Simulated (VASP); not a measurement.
Runs of VASP 6.6.1 on NaCaF3. The structure is that of space group Pm-3m (No. 221), or close to it. The cells are those of the table. 

```csv
level,cell,cutoff (eV),mended,gap on the mesh (eV),pressure (GPa)
PBE,"a = 4.381 Å, 5 atoms",970,yes,(a),2.0
r2SCAN,"a = 4.424 Å, 5 atoms",970,yes,5.83,-1.1
PBE,"a = 4.385 Å, 5 atoms",970,yes,5.09,(b)
r2SCAN,"a = 4.424 Å, 5 atoms",660,-,5.83,-
r2SCAN,"a = 4.466 Å, 5 atoms",660,-,5.75,-
```

Alike in all rows: task single point; potentials or basis VASP PAW PBE potentials, release 64 (Na_sv, Ca_sv, F); no spin polarisation; k mesh 6 × 6 × 6; smearing gaussian 0.01 eV.

**Question.** Fill in the values left out.

**Answer.** (a) 5.10; (b) 1.8.

Caveats: the PAW data sets were made with another functional, which shifts forces and pressure a little (at least some runs); the cutoff is under 1.25 times the usual one of these potentials, so pressure, stress and relaxed cells hold a basis-set (Pulay) error (at least some runs).

A k mesh can miss the band edges.

A closer look at the VASP input:

A setting needs another look in some of the VASP runs behind these results. With these potentials the plane-wave cutoff is too low for an accurate stress. An incomplete basis shows most in the stress, where it acts as a false pressure (Pulay stress), and so also in a relaxed cell. The usual choice for stresses is about 1.3 times the largest ENMAX.

Each run in the table below was done again with the change shown and all else as before. No other runs are compared here.

| run | change | quantity | first run | second run |
| --- | --- | --- | --- | --- |
| NaCaF3, r2SCAN, 6×6×6 mesh, Na_sv Ca_sv, input cell of 17.82 Å³ per atom | ENCUT 660 → 840 | gap on the k mesh (eV) | 5.75 | 5.75 |
| NaCaF3, r2SCAN, 6×6×6 mesh, Na_sv Ca_sv, input cell of 17.32 Å³ per atom | ENCUT 660 → 840 | gap on the k mesh (eV) | 5.83 | 5.83 |

The values in the table hardly move, which could only be known by checking.

All runs used VASP 6.6.1, the later ones in a build with local bug fixes that don't change this comparison. The second runs took 146 s to 147 s each on one core of an Intel Xeon, on a shared host.

The runs were launched with `mpirun -np 1 vasp_std > vasp.out`.
